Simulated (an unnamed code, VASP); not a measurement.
# SnSeS in two plane-wave programs, part 2 of 3

Wanted: the spread between two codes on one cell, functional and k mesh. The cell is taken from a series of runs on this material, whose earlier steps may have relaxed, scaled, displaced or heated it; both programs get it as it stands.

VASP 6.6.1 and the unnamed code.

So far: Set-up; VASP: zone-centre phonons, PBEsol, pair 1.

## (3) the unnamed code: zone-centre phonons, PBEsol, pair 1

Level of this step: the unnamed code beside VASP: Kohn-Sham DFT, plane waves, PBEsol (unnamed code).

The unnamed code runs on its PAW soft_1 files.

The same cell, functional and mesh now go to the unnamed code, which takes its cutoff from its data sets.

The input, input.yaml:

```yaml
crystal:
  lattice:
    - [3.8735135056, 0.0, 0.0]
    - [-1.9367567528, 3.225539517, 0.0]
    - [0.0, 0.0, 30.0]
  atoms:
    - { symbol: Sn, position: [0.0006076609, 0.0012153219, 0.3339166377] }
    - { symbol: S, position: [0.3332782556, 0.6665565112, 0.3815104236] }
    - { symbol: Se, position: [0.6661140834, 0.3322281668, 0.2812396055] }
  periodic: [true, true, false]
kpoints:
  mp_grid: { grid: [9, 9, 1] }
hamiltonian:
  xc: pbesol
  pseudopotentials: { kind: paw, paw: { folder: soft_1 }, xc_functional: pbe }
scf:
  occupations: { method: fixed }
output:
  eigenvalues: true
phonons:
  method: dfpt
```

Command:

```bash
dft run input.yaml --threads 8 --pin off --max-ram 16384MiB --backend cpu --events-out ev --progress --plain --runs-dir out
```

Numbers of over 12 decimals in the logs are rounded to 6 here.

Log:

```text
zone centre: on kpoints.mp_grid the ground state, and the responses unless they are solved on pairs of k-points, stand on 25 of the mesh's 81 k-points, reduced under 2 symmetry operations, with k and −k counted as one. Each operation leaves every solved displacement unchanged or reverses it
Engine: dft, aarch64-unknown-linux-gnu
Pseudopotentials: kind: paw
Pseudopotential: Sn, paw, valence charge 14, recommended cutoff 420 eV (normal), soft_1/Sn.paw
Pseudopotential: S, paw, valence charge 6, recommended cutoff 420 eV (normal), soft_1/S.paw
Pseudopotential: Se, paw, valence charge 16, recommended cutoff 420 eV (normal), soft_1/Se.paw
Functional definition: PBEsol
  exchange = pbesol_x
  correlation = pbesol_c
Crystal: 3 atoms, lattice volume = 374.825 Å³
Basis set: ecut = 420 eV, 7337 PW (Γ), exchange–correlation on 54×54×432 points (8 copies of the dense FFT grid, shifted against one another)
Bands: 22, of which v1, the nominal top of the filled ones, is band 18 counted from 1 (17 counted from 0)
Symmetry: 2 space group operations
k-points: 25 of 81 (time reversal used)
Non-local potential: Sn, projectors of the file, l = 0: 2, l = 1: 2, l = 2: 2, l = 3: 1
Non-local potential: S, projectors of the file, l = 0: 2, l = 1: 2, l = 2: 1
Non-local potential: Se, projectors of the file, l = 0: 2, l = 1: 2, l = 2: 3, l = 3: 1
PAW form: soft (Blöchl's): semilocal exchange-correlation on the pseudo side does not see the compensation charge
PAW frozen core: Sn, regenerated for the run's functional, and the local potential with it (the file was generated under x = pbe(κ = 0.804, μ = 0.219515), c = pbe(β = 0.066725))
PAW frozen core: S, regenerated for the run's functional, and the local potential with it (the file was generated under x = pbe(κ = 0.804, μ = 0.219515), c = pbe(β = 0.066725))
PAW frozen core: Se, regenerated for the run's functional, and the local potential with it (the file was generated under x = pbe(κ = 0.804, μ = 0.219515), c = pbe(β = 0.066725))
PAW one-centre angular grid: Sn, 590 points (default); XC on 64 Gauss nodes
PAW one-centre angular grid: S, 110 points (default); XC on 64 Gauss nodes
PAW one-centre angular grid: Se, 590 points (default); XC on 64 Gauss nodes
Initial density: superposition of atomic densities (neutral atoms: chi_scale 0, normalization atom)
Initial wavefunctions: pseudopotential atomic-orbital guess
Functional: x = pbesol(κ = 0.804, μ = 0.123457), c = pbesol(β = 0.046)
SCF iter   1: F=—  HF=-12260.388270 eV  |F-HF|=—  |Δ(HF+E_count)|=         —  Δρ=1.50e-2  dr2=1.33e0  ethr=3.10e-3  ⟨swp⟩=7.3  Hψ=2878  notcnv=0  defer=47
preconditioner: auto → none  [insulator: Δε(μ)=1.139 eV  Ē_g=15.285 eV  n_scr=16 (ndim 8)  ℏωp=9.8 eV  f_vac=0.770  ε∞_Penn≈1.4]
SCF iter   2: F=—  HF=-12260.100349 eV  |F-HF|=—  |Δ(HF+E_count)|=   2.88e-1  Δρ=8.12e-3  dr2=7.78e-1  ethr=3.10e-3  ⟨swp⟩=5.0  Hψ=1491  notcnv=0  defer=42
SCF iter   3: F=—  HF=-12260.186035 eV  |F-HF|=—  |Δ(HF+E_count)|=   8.57e-2  Δρ=7.17e-3  dr2=1.81e0  ethr=2.16e-3  ⟨swp⟩=5.4  Hψ=1043  notcnv=0  defer=49  recentre
SCF iter   4: F=—  HF=-12260.003163 eV  |F-HF|=—  |Δ(HF+E_count)|=   1.83e-1  Δρ=4.18e-3  dr2=1.69e-1  ethr=2.16e-3  ⟨swp⟩=4.8  Hψ=1052  notcnv=0  defer=49
SCF iter   5: F=—  HF=-12259.986030 eV  |F-HF|=—  |Δ(HF+E_count)|=   1.71e-2  Δρ=1.63e-3  dr2=9.46e-3  ethr=4.68e-4  ⟨swp⟩=3.1  Hψ=777  notcnv=0  defer=50
SCF iter   6: F=—  HF=-12259.985931 eV  |F-HF|=—  |Δ(HF+E_count)|=   9.84e-5  Δρ=2.52e-4  dr2=3.19e-4  ethr=2.63e-5  ⟨swp⟩=4.9  Hψ=1210  notcnv=0  defer=50
SCF iter   7: F=—  HF=-12259.985869 eV  |F-HF|=—  |Δ(HF+E_count)|=   6.25e-5  Δρ=7.91e-5  dr2=4.04e-5  ethr=8.85e-7  ⟨swp⟩=2.8  Hψ=1106  notcnv=0  defer=50
SCF iter   8: F=—  HF=-12259.985870 eV  |F-HF|=—  |Δ(HF+E_count)|=   1.19e-6  Δρ=2.92e-5  dr2=4.53e-6  ethr=1.12e-7  ⟨swp⟩=3.4  Hψ=926  notcnv=0  defer=50
SCF iter   9: F=—  HF=-12259.985870 eV  |F-HF|=—  |Δ(HF+E_count)|=   2.17e-7  Δρ=7.89e-6  dr2=1.20e-7  ethr=1.26e-8  ⟨swp⟩=3.0  Hψ=1095  notcnv=0  defer=50
SCF iter  10: F=—  HF=-12259.985914 eV  |F-HF|=—  |Δ(HF+E_count)|=   4.43e-5  Δρ=2.56e-6  dr2=1.83e-8  ethr=3.34e-10  ⟨swp⟩=3.3  Hψ=1250  notcnv=0  defer=49
SCF iter  11: F=—  HF=-12259.985914 eV  |F-HF|=—  |Δ(HF+E_count)|=   1.59e-9  Δρ=4.24e-7  dr2=6.85e-10  ethr=5.09e-11  ⟨swp⟩=3.0  Hψ=1122  notcnv=0  defer=49
SCF iter  12: F=—  HF=-12259.985914 eV  |F-HF|=—  |Δ(HF+E_count)|=  1.56e-10  Δρ=1.66e-7  dr2=4.63e-10  ethr=1.00e-12  ⟨swp⟩=25.8  Hψ=6192  notcnv=0
SCF iter  13: F=-12259.985914 eV  HF=-12259.985914 eV  |F-HF|=5.82e-11  |Δ(HF+E_count)|=  1.09e-11  Δρ=6.78e-8  dr2=2.24e-11  ethr=1.00e-12  ⟨swp⟩=8.0  Hψ=3296  notcnv=0
SCF 1 converged in 13 iterations: F = -12259.985914 eV  dr2 = 2.24e-11
  greatest PAW one-centre occupation: 1.000 electrons in one spin orbital (limit 2), on the Se atom at site 2 (counted from 0), in its partial waves of l = 2
DFPT response loops at Γ: preconditioner auto → none (the input reference at scf.mixing.eps_inf says where Resta's filter doesn't serve); β = 0.50; Broyden in place of MSR1
SCF converged after 13 iterations
Free energy (F): -12259.985914 eV
Harris-Foulkes:  -12259.985914 eV  (|F-HF|=5.82e-11)
Internal energy: -12259.985914 eV  (E = F + TS)
E sigma→0 (E₀):  -12259.985914 eV
Fermi energy:    -6.297139 eV
--- Per-component energies (eV) ---
  E_band       = -982.131445
  E_kinetic    = 383.541504
  E_local      = -61189.828445  (includes V_loc(G=0)·N_el)
  E_nonlocal   = -171.074628
  E_hartree    = 30386.158877
  E_xc         = -295.678877
  E_vxc        = -251.327785  (∫ρ·V_xc dr)
  E_paw        = -6976.717710  (= ΣΔE_a)
  E_vpaw       = -525.760003  (= ΣTr[D̂ρ^β])
  E_aug_tail   = -0.000091  (compensation charges beyond the density's cutoff)
  E_ewald      = 25602.258215
  E_core_change = 1.355241  (= ΣΔE_core)
  E_smearing   = -0.000000  (= −TS)
  E_closure    = -0.000000  (closes the sum)
  Σ components = -12259.985914   (vs F -12259.985914, Δ=0.00e0)
--- Band table (eV; the first three rows and the last of 25) ---
  k-point 0: bands = [... 14 lower, -7.3143, -7.1245, -6.4870, -6.2971, -4.7099, -3.2647, -1.8027, -1.3757]
  k-point 1: bands = [... 14 lower, -7.6255, -7.2312, -6.9996, -6.4812, -4.2001, -2.7389, -1.4876, -1.4516]
  k-point 2: bands = [... 14 lower, -8.2048, -7.9666, -7.1029, -6.5871, -4.2907, -2.3328, -0.8722, -0.6485]
  k-point 24: bands = [... 14 lower, -9.4898, -8.5248, -7.5089, -6.7057, -4.0032, -1.1605, -0.4409, -0.0943]
--- Phonons (Γ-DFPT): 9 representative perturbations + reference, on 25 of 81 k-points (Σ response iterations 41) ---
  k mesh reduced under 2 symmetry operations, with k and −k counted as one. Each operation leaves every solved displacement unchanged or reverses it
  ASR residual: 1.051e-4 → 0.000e0 eV/Å²; symmetrization residual: 1.722e-5 eV/Å²
  ASR residual per site (eV/Å²): 4.67e-5 1.05e-4 8.85e-5
  Γ frequencies (cm⁻¹): 0.00 0.00 0.00 128.65 134.07 169.43 190.01 213.57 312.35
  non-analytic LO–TO correction: not included (Born effective charges unavailable; polar crystals: no LO–TO splitting at Γ)
```

Run time: 34 s. Hardware: 8 threads of Arm Neoverse V2, shared host; peak memory 1.4 GiB.

In the SCF lines HF is the Harris–Foulkes energy and dr2 the Hartree energy of the density residual, in eV; the loop may stop once dr2 is under the threshold and the program's other checks hold. Hψ counts applications of the Hamiltonian.

## (4) Differences

Known differences besides the potentials themselves: fixed occupations in the unnamed code, narrow Gaussian smearing in VASP; the unnamed code cuts the interaction across the vacuum, VASP repeats the sheet with a dipole correction (LDIPOL); the data sets hold 36 valence electrons in the unnamed code (on its PAW soft_1 files) and 26 in VASP; the cutoff is 420 eV in the unnamed code and 500 eV in VASP; the unnamed code makes its cores anew for this functional, VASP keeps those of its PBE data sets. Total energies have different zeros and are not compared.

Both answers:

| quantity | unnamed code | VASP | difference |
| --- | --- | --- | --- |
| frequency 1 of the sorted lists (cm⁻¹) | 0.0 | -46.8 | +46.8 |

That frequency is where the two lists differ most. Here are all the zone-centre modes by rising frequency (cm⁻¹; imaginary ones negative). Three are rigid translations and should lie at zero:

| program | modes |
| --- | --- |
| unnamed code | 0.0, 0.0, 0.0, 128.7, 134.1, 169.4, 190.0, 213.6, 312.4 |
| VASP | -46.8, -0.5, -0.1, 129.3, 134.2, 168.5, 188.8, 209.5, 322.5 |

Not compared: the zone-centre modes one by one (VASP has an acoustic mode far from zero). Where the cell holds vacuum, a pressure given here is an average over it and none of the material.

## (5) VASP: zone-centre phonons, PBEsol, pair 2

Second derivatives magnify differences that forces hide, and they need a tight electronic threshold.

The input, INCAR:

```
SYSTEM = SnSeS
PREC = Accurate
ENCUT = 500
EDIFF = 1E-08
NELM = 120
ISMEAR = 0
SIGMA = 0.01
LREAL = .FALSE.
ALGO = Normal
GGA = PS
NBANDS = 19
LORBIT = 11
LWAVE = .FALSE.
LCHARG = .FALSE.
ISIF = 2
LDIPOL = .TRUE.
IDIPOL = 3
DIPOL = 0.5 0.5 0.332
LVHAR = .TRUE.
IBRION = 8
LASPH = .TRUE.
GGA_COMPAT = .FALSE.
EFERMI = MIDGAP
NELMDL = -8
KPAR = 2
```

The input, POSCAR:

```
SnSeS
1.0
    3.7245322168      0.0000000000      0.0000000000
   -1.8622661084      3.3545610977      0.0000000000
    0.0000000000      0.0000000000     30.0000000000
Sn S Se
1 1 1
Direct
    0.9991926221      0.9983852443      0.3339140901
    0.3337863635      0.6675727271      0.3815133175
    0.6670210143      0.3340420287      0.2812392593
```

The input, KPOINTS:

```
Automatic mesh
0
Gamma
9 9 1
0 0 0
```

The projector-augmented-wave data sets are Sn_d, S and Se (PBE family, release 64).

Command:

```bash
mpirun -np 2 vasp_std
```

Log:

```text
[banner, memory and clock lines left out]
running    2 mpi-ranks, on    1 nodes
[...]
[... a notice as in an earlier step ...]

 LDA part: xc-table for (Slater+PW92), standard interpolation
 POSCAR, INCAR and KPOINTS ok, starting setup
[...]
entering main loop
       N       E                     dE             d eps       ncg     rms          rms(c)
DAV:   1     0.179059748614E+03    0.17906E+03   -0.10404E+04  1142   0.999E+02
DAV:   2     0.907630076091E+01   -0.16998E+03   -0.16568E+03  1265   0.217E+02
DAV:   3    -0.132120205969E+02   -0.22288E+02   -0.22220E+02  1218   0.910E+01
DAV:   4    -0.138942859132E+02   -0.68227E+00   -0.68126E+00  1381   0.191E+01
[...]
DAV:  28    -0.135056793797E+02   -0.71634E-07    0.19396E-10  1093   0.781E-05    0.399E-05
DAV:  29    -0.135056794138E+02   -0.34025E-07    0.42411E-10  1001   0.460E-05    0.223E-05
DAV:  30    -0.135056794218E+02   -0.80454E-08    0.52485E-10   951   0.393E-05
   1 F= -.13505679E+02 E0= -.13505679E+02  d E =0.000000E+00
[...]
RMM:  11    -0.792917485497E-01   -0.14353E-07   -0.37626E-08  2060   0.348E-05    0.946E-06
RMM:  12    -0.792917896735E-01   -0.41124E-07   -0.61225E-08  1979   0.306E-05    0.412E-06
RMM:  13    -0.792917836858E-01    0.59877E-08   -0.16680E-08  2000   0.186E-05    0.289E-06
 first order change of Fermi-energy   0.28238E+00
 force on displaced ion       3 direction 2 :   0.000  -3.208   0.278
 Linear response progress:
  Degree of freedom:   9/  9
       N       E                     dE             d eps       ncg     rms          rms(c)
RMM:   1    -0.129762241856E+00   -0.12976E+00   -0.20087E-02  2227   0.179E+00
RMM:   2    -0.109144154100E+00    0.20618E-01   -0.10343E-02  1918   0.533E-01    0.152E-01
RMM:   3    -0.107576620145E+00    0.15675E-02   -0.24839E-03  1729   0.211E-01    0.810E-02
RMM:   4    -0.107393278345E+00    0.18334E-03   -0.26500E-04  1840   0.862E-02    0.383E-02
[...]
RMM:  23    -0.107789752365E+00   -0.53110E-07   -0.19725E-09  1782   0.380E-06    0.517E-07
RMM:  24    -0.107789777484E+00   -0.25118E-07    0.21144E-09  1572   0.276E-06    0.223E-07
RMM:  25    -0.107789786087E+00   -0.86036E-08   -0.27618E-10  1431   0.232E-06    0.806E-08
 first order change of Fermi-energy  -0.12447E+01
 force on displaced ion       3 direction 3 :  -0.000   0.268 -10.299
 Linear response finished
```

Parts of OUTCAR (step 5):

```text
  Total       -0.4272254     -1.8710201      0.0186592      0.0000000      0.0012839      0.0000000
  in kB       -1.8261604     -7.9976121      0.0797582      0.0000000      0.0054880      0.0000000
  external PRESSURE =      -3.2480048 kB  Pullay stress =       0.0000000 kB

 POSITION                                       TOTAL-FORCE (eV/Angst)
 -----------------------------------------------------------------------------------
      1.86227      3.34914     10.01742        -0.000000     -0.002637      0.011161
     -0.00000      2.23941     11.44540        -0.000000      0.001907      0.006962
      1.86227      1.12056      8.43718         0.000000      0.000730     -0.018123
 -----------------------------------------------------------------------------------
    total drift:                               -0.000000      0.000416      0.000319

[... 1 part as in an earlier step ...]

[... 1 further part left out ...]
```

## (6) the unnamed code: zone-centre phonons, PBEsol, pair 2

The same cell, functional and mesh now go to the unnamed code, which takes its cutoff from its data sets.

The cell is taken from a series of runs on this material, whose earlier steps may have relaxed, scaled, displaced or heated it; both programs get it as it stands.

input.yaml, the sections that differ from step 3:

```yaml
crystal:
  lattice:
    - [3.7245322168, 0.0, 0.0]
    - [-1.8622661084, 3.3545610977, 0.0]
    - [0.0, 0.0, 30.0]
  atoms:
    - { symbol: Sn, position: [-0.0008073779, -0.0016147557, 0.3339140901] }
    - { symbol: S, position: [0.3337863636, 0.6675727271, 0.3815133175] }
    - { symbol: Se, position: [0.6670210144, 0.3340420287, 0.2812392593] }
  periodic: [true, true, false]
# kpoints, hamiltonian, scf, output, phonons: as in step 3
```

Command:

```bash
dft run input.yaml --threads 8 --pin off --max-ram 16384MiB --backend cpu --events-out ev --progress --plain --runs-dir out
```

Log:

```text
[...]
Crystal: 3 atoms, lattice volume = 374.825 Å³
Basis set: ecut = 420 eV, 7349 PW (Γ), exchange–correlation on 54×54×432 points (8 copies of the dense FFT grid, shifted against one another)
Bands: 22, of which v1, the nominal top of the filled ones, is band 18 counted from 1 (17 counted from 0)
Symmetry: 2 space group operations
k-points: 25 of 81 (time reversal used)
[...]
k-point 2: bands = [... 14 lower, -8.0706, -7.9067, -7.0569, -6.3388, -4.1530, -2.0664, -0.9679, -0.5825]
  k-point 24: bands = [... 14 lower, -9.5771, -8.3624, -7.4747, -6.7659, -4.2797, -1.3783, -0.6008, -0.3677]
[...]
ASR residual: 8.517e-5 → 0.000e0 eV/Å²; symmetrization residual: 1.791e-5 eV/Å²
  ASR residual per site (eV/Å²): 2.75e-5 4.54e-5 8.52e-5
  Γ frequencies (cm⁻¹): 0.00 0.00 0.00 129.05 133.64 168.76 190.85 213.46 312.30
[...]
[key lines of the parts left out:]
SCF converged after 13 iterations
Free energy (F): -12259.985047 eV
Fermi energy:    -6.272380 eV
```

It took 34 s on 8 threads of Arm Neoverse V2, shared host; peak memory 1.4 GiB.

## (7) Differences

What differs besides the data sets and the points named for the pairs above, as far as they apply: the data sets hold 36 valence electrons in the unnamed code (on its PAW soft_1 files) and 26 in VASP. Total energies have different zeros and are not compared.

Both answers:

| quantity | unnamed code | VASP | difference |
| --- | --- | --- | --- |
| frequency 1 of the sorted lists (cm⁻¹) | 0.0 | -46.8 | +46.8 |

That frequency is where the two lists differ most. Here are all the zone-centre modes by rising frequency (cm⁻¹; imaginary ones negative). Three are rigid translations and should lie at zero:

| program | modes |
| --- | --- |
| unnamed code | 0.0, 0.0, 0.0, 129.1, 133.6, 168.8, 190.8, 213.5, 312.3 |
| VASP | -46.8, -0.2, -0.1, 129.5, 133.7, 167.9, 189.3, 209.4, 322.5 |

Not compared: the zone-centre modes one by one (VASP has an acoustic mode far from zero). Where the cell holds vacuum, a pressure given here is an average over it and none of the material.

## Going back: the dipole correction in a response run

The input of VASP's phonon run in step 5 combines linear response (IBRION = 8) with the dipole correction (LDIPOL). VASP doesn't warn of that, but in this version the combination can spoil the modes that move atoms along the normal. The modes show it: a free slab can be moved in any direction at no cost, so three of them must be zero, yet only two lie within 10 cm⁻¹ of zero.

The rerun leaves the dipole correction out. Changes to INCAR:

```diff
-LDIPOL = .TRUE.
-IDIPOL = 3
-DIPOL = 0.5 0.5 0.332
-LVHAR = .TRUE.
```

VASP rounds the bands to 24 for these ranks. The runs side by side:

| run | LDIPOL |
| --- | --- |
| first run | on |
| rerun | off |
| finite displacements | on |

The modes in cm⁻¹, with imaginary ones negative and each column sorted, so that a row need not be the same vibration throughout:

| no. | first run | rerun | finite displacements | unnamed code, unchanged |
| --- | --- | --- | --- | --- |
| 1 | -46.8 | -0.2 | -0.2 | 0.0 |
| 2 | -0.2 | -0.1 | -0.1 | 0.0 |
| 3 | -0.1 | -0.1 | -0.1 | 0.0 |
| 4 | 129.5 | 129.5 | 129.5 | 129.1 |
| 5 | 133.7 | 133.7 | 133.7 | 133.6 |
| 6 | 167.9 | 167.7 | 167.6 | 168.8 |
| 7 | 189.3 | 189.3 | 189.4 | 190.8 |
| 8 | 209.4 | 213.9 | 213.9 | 213.5 |
| 9 | 322.5 | 312.8 | 313.2 | 312.3 |

Finite displacements (IBRION = 6) are an independent check, and do work with the dipole correction. Row by row, the rerun and that check differ by at most 0.5 cm⁻¹. The first run was on 2 MPI ranks of AMD EPYC 7R43 (Zen 3), shared host. The new runs used another build of VASP 6.6.1, on 16 MPI ranks of AMD EPYC (Zen 3) in a virtual machine, shared host.

Other runs of this study shared this setting, and were rerun too (modes are numbered from the lowest):

| run | quantity | first | rerun |
| --- | --- | --- | --- |
| PBEsol phonon run, first cell vector 3.874 Å | mode 1 (cm⁻¹) | -46.8 | -0.5 |
|  | mode 9 (cm⁻¹) | 322.5 | 312.8 |

Row by row, the first run and the rerun differ most at no. 1 (-46.8 against -0.2 cm⁻¹) and no. 9 (322.5 against 312.8 cm⁻¹). Row by row, the rerun and the unnamed code differ by at most 1.6 cm⁻¹. The new values replace the first ones. The other numbers above are still those of the first settings.

(Part 2 of 3 ends here.)

[Lines on the potential files, build, host, timing and source positions are cut from VASP's logs without a mark.]

[Logs are printed without paths, hosts, clocks, repeated set-up lines and the standing remarks that a program may print on its own settings, such as how far it seeks lower states.]

[Hosts, paths, dates, database ids (printed as entryN), source tags and the programs' standing remarks are cut or masked in the printed files.]

[VASP runs that did not converge can be left out without a line of their own.]
